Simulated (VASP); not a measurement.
# GW on BeTe: a test of the settings, part 2 of 2

Aim: test the GW correction to the gap of BeTe. The starting structure is a measured crystal structure from the Crystallography Open Database. Cell and atoms stay as given.

VASP 6.6.1.

Results so far: G0W0 (response cutoff 100 eV, 4×4×4 mesh) 2.51 eV; G0W0 (response cutoff 160 eV, 4×4×4 mesh) 2.63 eV; G0W0 (response cutoff 240 eV, 4×4×4 mesh) 2.69 eV.

The database entry behind the starting cell differs from later determinations by our own check (an axis about 1.5 % short against later determinations), so it need not match the best structure at ambient conditions.

### Step 5. GW0 with iterated eigenvalues (response cutoff 160 eV, 4×4×4 mesh)

Level of this step: evGW0 on LDA; plane waves and PAW (Te_GW, Be_GW) (VASP).

It reads the orbitals and their derivatives (WAVECAR and WAVEDER) of a run with the empty bands, which follows a ground-state run; neither is shown.

Input file INCAR:

```
SYSTEM = BeTe
PREC = Accurate
ENCUT = 300
ISMEAR = 0
SIGMA = 0.01
LREAL = .FALSE.
GGA = CA
NBANDS = 196
ALGO = EVGW0
NELMGW = 4
ENCUTGW = 160
NOMEGA = 40
PRECFOCK = Fast
NBANDSGW = 12
LWAVE = .FALSE.
LCHARG = .FALSE.
```

Input file POSCAR:

```
BeTe
1.0
    0.0000000000      2.7700000000      2.7700000000
    2.7700000000      0.0000000000      2.7700000000
    2.7700000000      2.7700000000      0.0000000000
Te Be
1 1
Direct
    0.7500000000      0.7500000000      0.7500000000
    0.0000000000      0.0000000000      0.0000000000
```

Input file KPOINTS:

```
Automatic mesh
0
Gamma
4 4 4
0 0 0
```

The projector-augmented-wave data sets are Te_GW and Be_GW (LDA family, release 64).

Started as:

```sh
> mpirun -np 4 vasp_std
```

Log:

```text
[banner, memory and clock lines left out]
running    4 mpi-ranks, on    1 nodes
[...]
[... a notice as in an earlier step ...]

 LDA part: xc-table for (Slater(with rela. corr.)+CA(PZ))
 , standard interpolation
 found WAVECAR, reading the header
 POSCAR, INCAR and KPOINTS ok, starting setup
[...]
reading WAVECAR
 the WAVECAR file was read successfully
 initial charge from wavefunction
 available memory per node:    169.57 GB, setting MAXMEM to    173638

 The Fermi energy was updated, please check that it is located mid-gap
 values below the HOMO (VB) or above the LUMO (CB) will cause erroneous energies
 E-fermi :   6.1662

 calculate exact exchange contribution
 the WAVEDER file was read successfully
energies w=
    0.000    0.000    0.767    0.000    1.530    0.000    2.284    0.000
    3.026    0.000    3.754    0.000    4.465    0.000    5.161    0.000
    5.842    0.000    6.509    0.000    7.164    0.000    7.809    0.000
[...]
total number of BLAS operations        175.00 Gflops
NQ=   4    0.2500    0.2500    0.0000,
|.........|.........|.........|.........|.........|.........|.........|.........
 performed        899000 updates of chi_q(r,r)
 total number of BLAS operations        262.37 Gflops
NQ=   5    0.5000    0.2500    0.0000,
|.........|.........|.........|.........|.........|.........|.........|.........
 performed       1270000 updates of chi_q(r,r)
 total number of BLAS operations        371.83 Gflops
NQ=   6   -0.2500    0.2500    0.0000,
|.........|.........|.........|.........|.........|.........|.........|.........
 performed       1603000 updates of chi_q(r,r)
 total number of BLAS operations        474.32 Gflops
NQ=   7    0.5000    0.5000    0.0000,
|.........|.........|.........|.........|.........|.........|.........|.........
 performed       1804000 updates of chi_q(r,r)
 total number of BLAS operations        532.60 Gflops
NQ=   8   -0.2500    0.5000    0.2500,
|.........|.........|.........|.........|.........|.........|.........|.........
 performed       2062000 updates of chi_q(r,r)
 total number of BLAS operations        615.24 Gflops
 resolving degeneracies of screened two electron integrals

 calculate QP shifts <psi_nk| G(iteration)W_0 |psi_nk>: iteration 4
 entering main loop
```

Elapsed: 2.7 min, on 4 MPI ranks of AMD EPYC 7R43, shared host; peak memory 0.68 GiB; 11 min of CPU time.

OUTCAR, selected parts (step 5):

```text
 QP shifts <psi_nk| G(iteration)W_0 |psi_nk>: iteration 2
 k-point   1 :       0.0000    0.0000    0.0000
  band No. old QP-enery  QP-energies   sigma(KS)   T+V_ion+V_H  V^pw_x(r,r')   Z            occupation Imag(sigma)
      1      -8.1170      -8.2882     -12.0742       3.7198     -17.7538       0.7210       2.0000       1.2309
      2       4.7079       4.6222     -12.1166      16.7158     -13.0444       0.7877       2.0000       0.0662
      3       4.7079       4.6222     -12.1166      16.7158     -13.0444       0.7877       2.0000       0.0662
      4       4.7079       4.6222     -12.1166      16.7158     -13.0444       0.7877       2.0000       0.0662
      5       9.2915       9.3507      -9.2020      18.5699      -4.8975       0.7741       0.0000      -0.1066
      6       9.2915       9.3507      -9.2020      18.5699      -4.8975       0.7741       0.0000      -0.1066
      7       9.2915       9.3507      -9.2020      18.5699      -4.8975       0.7741       0.0000      -0.1066
      8      10.0146      10.0947      -9.2389      19.3573      -4.6069       0.7719       0.0000      -0.1249
    ...

 QP shifts <psi_nk| G(iteration)W_0 |psi_nk>: iteration 3
 k-point   1 :       0.0000    0.0000    0.0000
  band No. old QP-enery  QP-energies   sigma(KS)   T+V_ion+V_H  V^pw_x(r,r')   Z            occupation Imag(sigma)
      1      -8.2882      -8.3288     -12.0644       3.7198     -17.7538       0.7201       2.0000       1.2350
      2       4.6222       4.6085     -12.1109      16.7158     -13.0444       0.7871       2.0000       0.0663
      3       4.6222       4.6085     -12.1109      16.7158     -13.0444       0.7871       2.0000       0.0663
      4       4.6222       4.6085     -12.1109      16.7158     -13.0444       0.7871       2.0000       0.0663
      5       9.3507       9.3588      -9.2088      18.5699      -4.8975       0.7742       0.0000      -0.1069
      6       9.3507       9.3588      -9.2088      18.5699      -4.8975       0.7742       0.0000      -0.1069
      7       9.3507       9.3588      -9.2088      18.5699      -4.8975       0.7742       0.0000      -0.1069
      8      10.0947      10.1060      -9.2479      19.3573      -4.6069       0.7719       0.0000      -0.1258
    ...

 QP shifts <psi_nk| G(iteration)W_0 |psi_nk>: iteration 4
 k-point   1 :       0.0000    0.0000    0.0000
  band No. old QP-enery  QP-energies   sigma(KS)   T+V_ion+V_H  V^pw_x(r,r')   Z            occupation Imag(sigma)
      1      -8.3288      -8.3382     -12.0617       3.7198     -17.7538       0.7211       2.0000       1.2368
      2       4.6085       4.6061     -12.1103      16.7158     -13.0444       0.7874       2.0000       0.0663
      3       4.6085       4.6061     -12.1103      16.7158     -13.0444       0.7874       2.0000       0.0663
      4       4.6085       4.6061     -12.1103      16.7158     -13.0444       0.7874       2.0000       0.0663
      5       9.3588       9.3598      -9.2098      18.5699      -4.8975       0.7742       0.0000      -0.1070
      6       9.3588       9.3598      -9.2098      18.5699      -4.8975       0.7742       0.0000      -0.1070
      7       9.3588       9.3598      -9.2098      18.5699      -4.8975       0.7742       0.0000      -0.1070
      8      10.1060      10.1076      -9.2492      19.3573      -4.6069       0.7719       0.0000      -0.1260
    ...

[... 3 parts as in an earlier step ...]

[... 1 further part left out ...]
[key lines of the parts left out:]
E-fermi :   6.1662
```

GW0 with iterated eigenvalues (response cutoff 160 eV, 4×4×4 mesh): the quasiparticle gap on this mesh is 2.776 eV, +1.039 eV from the LDA gap on the same points, with 196 bands.

### Step 6. G0W0 (response cutoff 100 eV, 5×5×5 mesh)

It reads the orbitals and their derivatives (WAVECAR and WAVEDER) of a run with the empty bands, which follows a ground-state run; neither is shown.

INCAR: that of step 5 with these lines changed.

```diff
@@ -7,6 +7,6 @@
 GGA = CA
-NBANDS = 196
+NBANDS = 100
 ALGO = EVGW0
-NELMGW = 4
-ENCUTGW = 160
+NELMGW = 1
+ENCUTGW = 100
 NOMEGA = 40
```

POSCAR is that of step 5.

Input file KPOINTS:

```
Automatic mesh
0
Gamma
5 5 5
0 0 0
```

Started as:

```sh
> mpirun -np 4 vasp_std
```

Log:

```text
[banner, memory and clock lines left out]
running    4 mpi-ranks, on    1 nodes
[...]
[... a notice as in an earlier step ...]

 LDA part: xc-table for (Slater(with rela. corr.)+CA(PZ))
 , standard interpolation
 found WAVECAR, reading the header
 POSCAR, INCAR and KPOINTS ok, starting setup
[...]
reading WAVECAR
 the WAVECAR file was read successfully
 initial charge from wavefunction
 available memory per node:    172.61 GB, setting MAXMEM to    176751

 The Fermi energy was updated, please check that it is located mid-gap
 values below the HOMO (VB) or above the LUMO (CB) will cause erroneous energies
 E-fermi :   6.2264

 calculate exact exchange contribution
 the WAVEDER file was read successfully
energies w=
    0.000    0.000    0.766    0.000    1.527    0.000    2.279    0.000
    3.020    0.000    3.746    0.000    4.456    0.000    5.151    0.000
    5.831    0.000    6.496    0.000    7.150    0.000    7.795    0.000
[...]
total number of BLAS operations         86.09 Gflops
NQ=   6   -0.4000    0.2000    0.0000,
|.........|.........|.........|.........|.........|.........|.........|.........
 performed       1465000 updates of chi_q(r,r)
 total number of BLAS operations        111.56 Gflops
NQ=   7   -0.2000    0.2000    0.0000,
|.........|.........|.........|.........|.........|.........|.........|.........
 performed       1765000 updates of chi_q(r,r)
 total number of BLAS operations        133.22 Gflops
NQ=   8    0.4000    0.4000    0.0000,
|.........|.........|.........|.........|.........|.........|.........|.........
 performed       1988000 updates of chi_q(r,r)
 total number of BLAS operations        148.33 Gflops
NQ=   9   -0.4000    0.4000    0.0000,
|.........|.........|.........|.........|.........|.........|.........|.........
 performed       2288000 updates of chi_q(r,r)
 total number of BLAS operations        172.82 Gflops
NQ=  10   -0.4000    0.4000    0.2000,
|.........|.........|.........|.........|.........|.........|.........|.........
 performed       2664000 updates of chi_q(r,r)
 total number of BLAS operations        201.18 Gflops
 resolving degeneracies of screened two electron integrals

 calculate QP shifts <psi_nk| G(iteration)W_0 |psi_nk>: iteration 1
 entering main loop
```

Wall time 45 s (4 MPI ranks); peak memory 0.54 GiB.

OUTCAR, selected parts (step 6):

```text
 QP shifts <psi_nk| G(iteration)W_0 |psi_nk>: iteration 1
 for sc-GW calculations column KS-energies equals QP-energies in previous step
 and V_xc(KS)=  KS-energies - (<T + V_ion + V_H > + <T+V_H+V_ion>^1  + <V_x>^1)
 k-point   1 :       0.0000    0.0000    0.0000
  band No.  KS-energies  QP-energies   sigma(KS)   V_xc(KS)     V^pw_x(r,r')   Z            occupation Imag(sigma)
      1      -7.3718      -7.9086     -11.8330     -11.0783     -17.7603       0.7113       2.0000       1.2342
      2       5.2824       4.8879     -11.9167     -11.4156     -12.9065       0.7872       2.0000       0.0686
      3       5.2824       4.8879     -11.9167     -11.4156     -12.9065       0.7872       2.0000       0.0686
      4       5.2824       4.8879     -11.9167     -11.4156     -12.9065       0.7872       2.0000       0.0686
      5       8.8359       9.3889      -9.0143      -9.7314      -4.9672       0.7712       0.0000      -0.0923
      6       8.8359       9.3889      -9.0143      -9.7314      -4.9672       0.7712       0.0000      -0.0923
      7       8.8359       9.3889      -9.0143      -9.7314      -4.9672       0.7712       0.0000      -0.0923
      8       9.3702      10.1732      -8.9476      -9.9820      -4.7139       0.7763       0.0000      -0.0990
    ...

[... 1 part as in an earlier step ...]

[... 2 further parts left out ...]
[key lines of the parts left out:]
E-fermi :   6.2264
```

G0W0 (response cutoff 100 eV, 5×5×5 mesh): the quasiparticle gap on this mesh is 2.674 eV, +0.786 eV from the LDA gap on the same points, with 100 bands.

### Step 7. G0W0 (response cutoff 100 eV, 4×4×4 mesh, 8 empty bands)

It reads the orbitals and their derivatives (WAVECAR and WAVEDER) of a run with the empty bands, which follows a ground-state run; neither is shown.

INCAR: that of step 6 with these lines changed.

```diff
@@ -7,3 +7,3 @@
 GGA = CA
-NBANDS = 100
+NBANDS = 12
 ALGO = EVGW0
```

POSCAR is that of step 6.

Input file KPOINTS:

```
Automatic mesh
0
Gamma
4 4 4
0 0 0
```

Started as:

```sh
> mpirun -np 4 vasp_std
```

Log:

```text
[banner, memory and clock lines left out]
running    4 mpi-ranks, on    1 nodes
[...]
[... a notice as in an earlier step ...]

 LDA part: xc-table for (Slater(with rela. corr.)+CA(PZ))
 , standard interpolation
 found WAVECAR, reading the header
 POSCAR, INCAR and KPOINTS ok, starting setup
[...]
reading WAVECAR
 the WAVECAR file was read successfully
 initial charge from wavefunction
 available memory per node:    169.63 GB, setting MAXMEM to    173697

 The Fermi energy was updated, please check that it is located mid-gap
 values below the HOMO (VB) or above the LUMO (CB) will cause erroneous energies
 E-fermi :   6.1662

 calculate exact exchange contribution
 the WAVEDER file was read successfully
energies w=
    0.000    0.000    0.745    0.000    1.486    0.000    2.219    0.000
    2.939    0.000    3.646    0.000    4.337    0.000    5.013    0.000
    5.674    0.000    6.322    0.000    6.958    0.000    7.586    0.000
[...]
total number of BLAS operations          2.55 Gflops
NQ=   4    0.2500    0.2500    0.0000,
|.........|.........|.........|.........|.........|.........|.........|.........
 performed         46000 updates of chi_q(r,r)
 total number of BLAS operations          3.73 Gflops
NQ=   5    0.5000    0.2500    0.0000,
|.........|.........|.........|.........|.........|.........|.........|.........
 performed         66000 updates of chi_q(r,r)
 total number of BLAS operations          5.30 Gflops
NQ=   6   -0.2500    0.2500    0.0000,
|.........|.........|.........|.........|.........|.........|.........|.........
 performed         84000 updates of chi_q(r,r)
 total number of BLAS operations          6.58 Gflops
NQ=   7    0.5000    0.5000    0.0000,
|.........|.........|.........|.........|.........|.........|.........|.........
 performed         94000 updates of chi_q(r,r)
 total number of BLAS operations          7.29 Gflops
NQ=   8   -0.2500    0.5000    0.2500,
|.........|.........|.........|.........|.........|.........|.........|.........
 performed        107000 updates of chi_q(r,r)
 total number of BLAS operations          8.40 Gflops
 resolving degeneracies of screened two electron integrals

 calculate QP shifts <psi_nk| G(iteration)W_0 |psi_nk>: iteration 1
 entering main loop
```

The job ended after 6 s (4 MPI ranks; peak memory 0.38 GiB).

From OUTCAR (step 7):

```text
 QP shifts <psi_nk| G(iteration)W_0 |psi_nk>: iteration 1
 for sc-GW calculations column KS-energies equals QP-energies in previous step
 and V_xc(KS)=  KS-energies - (<T + V_ion + V_H > + <T+V_H+V_ion>^1  + <V_x>^1)
 k-point   1 :       0.0000    0.0000    0.0000
  band No.  KS-energies  QP-energies   sigma(KS)   V_xc(KS)     V^pw_x(r,r')   Z            occupation Imag(sigma)
      1      -7.3565      -7.4465     -11.1988     -11.0764     -17.7538       0.7350       2.0000       1.6986
      2       5.2981       5.8967     -10.6703     -11.4177     -13.0444       0.8010       2.0000       0.0806
      3       5.2981       5.8967     -10.6703     -11.4177     -13.0444       0.8010       2.0000       0.0806
      4       5.2981       5.8967     -10.6703     -11.4177     -13.0444       0.8010       2.0000       0.0806
      5       8.8417      10.4337      -7.7090      -9.7282      -4.8975       0.7884       0.0000      -0.0992
      6       8.8417      10.4337      -7.7090      -9.7282      -4.8975       0.7884       0.0000      -0.0992
      7       8.8417      10.4337      -7.7090      -9.7282      -4.8975       0.7884       0.0000      -0.0992
      8       9.3806      11.0879      -7.8030      -9.9767      -4.6069       0.7854       0.0000      -0.1126
    ...

[... 1 part as in an earlier step ...]

[... 2 further parts left out ...]
[key lines of the parts left out:]
E-fermi :   6.1662
```

G0W0 (response cutoff 100 eV, 4×4×4 mesh, 8 empty bands): the quasiparticle gap on this mesh is 2.337 eV, +0.601 eV from the LDA gap on the same points, with 12 bands.

### Step 8. The runs compared

```tsv
run	LDA gap on the mesh (eV)	GW gap (eV)	correction (eV)	bands
G0W0 (response cutoff 100 eV, 4×4×4 mesh)	1.736	2.507	0.771	100
G0W0 (response cutoff 160 eV, 4×4×4 mesh)	1.736	2.629	0.892	196
G0W0 (response cutoff 240 eV, 4×4×4 mesh)	1.736	2.69	0.954	360
GW0 with iterated eigenvalues (response cutoff 160 eV, 4×4×4 mesh)	1.736	2.776	1.039	196
G0W0 (response cutoff 100 eV, 5×5×5 mesh)	1.888	2.674	0.786	100
G0W0 (response cutoff 100 eV, 4×4×4 mesh, 8 empty bands)	1.736	2.337	0.601	12
```

### Step 9. What came out

```yaml
gap_g0w0_response_cutoff_100_ev_4x4x4_mesh: 2.507 eV
gap_g0w0_response_cutoff_160_ev_4x4x4_mesh: 2.629 eV
gap_g0w0_response_cutoff_240_ev_4x4x4_mesh: 2.690 eV
gap_gw0_with_iterated_eigenvalues_response_cutoff_160_ev_4x4x4_mesh: 2.776 eV
gap_g0w0_response_cutoff_100_ev_5x5x5_mesh: 2.674 eV
gap_g0w0_response_cutoff_100_ev_4x4x4_mesh_8_empty_bands: 2.337 eV
```

In words: The correction to the LDA gap of BeTe is +0.771 eV at a response cutoff of 100 eV, +0.892 eV at a response cutoff of 160 eV, +0.954 eV at a response cutoff of 240 eV. The number of bands rises with the cutoff. On a 5×5×5 mesh in place of 4×4×4 the correction is +0.786 eV against +0.771 eV. The LDA gap lies between other k-points on the two meshes (0.0000 0.0000 0.0000 to 0.4000 0.4000 0.0000 against 0.0000 0.0000 0.0000 to 0.5000 0.5000 0.0000), so the two corrections belong to different transitions. Iterating the eigenvalues in G raises the gap by +0.147 eV. With 8 empty bands alone, a slip made on purpose, the correction is +0.601 eV against +0.771 eV. Errors of the two band edges can cancel in a gap, so a value close to the better runs would prove nothing. Spin-orbit coupling is left out, which with elements this heavy can change the gap by tenths of an eV or more. From a response cutoff of 160 to 240 eV the correction still moves by +0.061 eV, so cutoff and bands aren't shown to be converged. The LDA gap along the bands, from another run on this structure, is 1.748 eV. On the 4×4×4 mesh it is 1.736 eV, so this mesh comes close to the edges. On the 5×5×5 mesh it is 1.888 eV, so this mesh misses the band edges. Further runs on this material are not shown.

### A fault in the set-up: too few frequencies

One setting of the run of step 5 needs a second look, although the log doesn't warn of it: the frequency grid. With NOMEGA = 40 and the range left to VASP, the grid reaches 199 eV, and near 10 eV its points lie 0.64 eV apart. A coarse grid also brings a wide broadening, because the default CSHIFT goes as OMEGAMAX/NOMEGA, and that shifts the quasiparticle levels.

The rerun takes more frequencies, sets the end of the grid's dense part (OMEGAMAX), and fixes CSHIFT so that grid and broadening can be tested one at a time. After a fresh ground state and empty bands, the GW step runs with these changes:

```diff
-NOMEGA = 40
+NOMEGA = 384
+MAXMEM = 1400
+OMEGAMAX = 30
+CSHIFT = 0.2
```

MAXMEM only caps each rank's memory. Started by `mpirun -np 7 vasp_std`, it gives these band edges in OUTCAR:

```text
 k-point   1 :       0.0000    0.0000    0.0000
  band No. old QP-enery  QP-energies   sigma(KS)   T+V_ion+V_H  V^pw_x(r,r')   Z            occupation Imag(sigma)
    ...
      4       4.6390       4.6368     -12.0795      16.7158     -13.0444       0.7899       2.0000       0.0106
    ...
 k-point   7 :       0.5000    0.5000    0.0000
  band No. old QP-enery  QP-energies   sigma(KS)   T+V_ion+V_H  V^pw_x(r,r')   Z            occupation Imag(sigma)
    ...
      5       7.3775       7.3782      -8.1667      15.5451      -4.2647       0.7996       0.0000      -0.0397
```

All runs of the test:

| run | NOMEGA | OMEGAMAX (eV) | CSHIFT (eV) | spacing near 10 eV (eV) | gap (eV) | wall time |
| --- | --- | --- | --- | --- | --- | --- |
| first run | 40 | default | default | 0.64 | 2.776 | 2.7 min |
| the same again | 40 | default | default | 0.64 | 2.775 | 2 min |
| test | 192 | 30 | 0.4 | 0.30 | 2.754 | 3 min |
| test | 192 | 30 | 0.2 | 0.30 | 2.737 | 2.7 min |
| rerun | 384 | 30 | 0.2 | 0.15 | 2.741 | 3.9 min |

Doubling the grid from 192 to 384 points moves the gap by 4 meV. Halving the broadening from 0.4 to 0.2 eV moves it by 17 meV. The rerun is thus converged in the frequency integration to about 0.02 eV. The first run was on 4 MPI ranks of AMD EPYC 7R43 (Zen 3), shared host. The new runs used another build of VASP 6.6.1, on 7 MPI ranks of AMD EPYC (Zen 3) in a virtual machine, shared host.

Each of these GW runs was repeated in this way:

| run | first gap (eV) | rerun (eV) | change (eV) | direct gap (eV) | NOMEGA | last doubling (eV) | wall time, on various hosts |
| --- | --- | --- | --- | --- | --- | --- | --- |
| G0W0 on LDA, 12 bands, ENCUTGW 100 eV, 4×4×4 mesh (step 7) | 2.337 | 2.327 | -0.010 | 4.537 → 4.529 | 40 → 384 | +0.002 | 6 s (4 ranks) → 17 s (4 ranks) |
| G0W0 on LDA, 100 bands, ENCUTGW 100 eV, 4×4×4 mesh | 2.507 | 2.492 | -0.015 | 4.483 → 4.469 | 40 → 384 | -0.003 | 23 s (4 ranks) → 33 s (4 ranks) |
| G0W0 on LDA, 196 bands, ENCUTGW 160 eV, 4×4×4 mesh | 2.629 | 2.604 | -0.025 | 4.584 → 4.560 | 40 → 384 | 0.000 | 35 s (4 ranks) → 62 s (7 ranks) |
| evGW0 on LDA, 196 bands, ENCUTGW 160 eV, 4×4×4 mesh (step 5) | 2.776 | 2.741 | -0.034 | 4.754 → 4.720 | 40 → 384 | +0.004 | 2.7 min (4 ranks) → 3.9 min (7 ranks) |
| G0W0 on LDA, 360 bands, ENCUTGW 240 eV, 4×4×4 mesh | 2.690 | 2.660 | -0.030 | 4.640 → 4.609 | 40 → 1536 | +0.007 | 93 s (4 ranks) → 6 min (8 ranks) |
| G0W0 on LDA, 100 bands, ENCUTGW 100 eV, 5×5×5 mesh (step 6) | 2.674 | 2.662 | -0.012 | 4.501 → 4.491 | 40 → 384 | 0.000 | 45 s (4 ranks) → 48 s (5 ranks) |

The coarse grids put every gap too high, by 0.01 to 0.03 eV. The reruns' values replace them. Differences between these gaps change by up to 0.024 eV. Anything else that rests on VASP's first quasiparticle levels still carries the first grid's error. Convergence in the bands, the response cutoff and the k mesh is a separate matter, which this test doesn't settle.

[Lines on the potential files, build, host, timing and source positions are cut from VASP's logs without a mark.]

[Logs are printed without paths, hosts, clocks, repeated set-up lines and the standing remarks that a program may print on its own settings, such as how far it seeks lower states.]

[Hosts, paths, dates, database ids (printed as entryN), source tags and the programs' standing remarks are cut or masked in the printed files.]
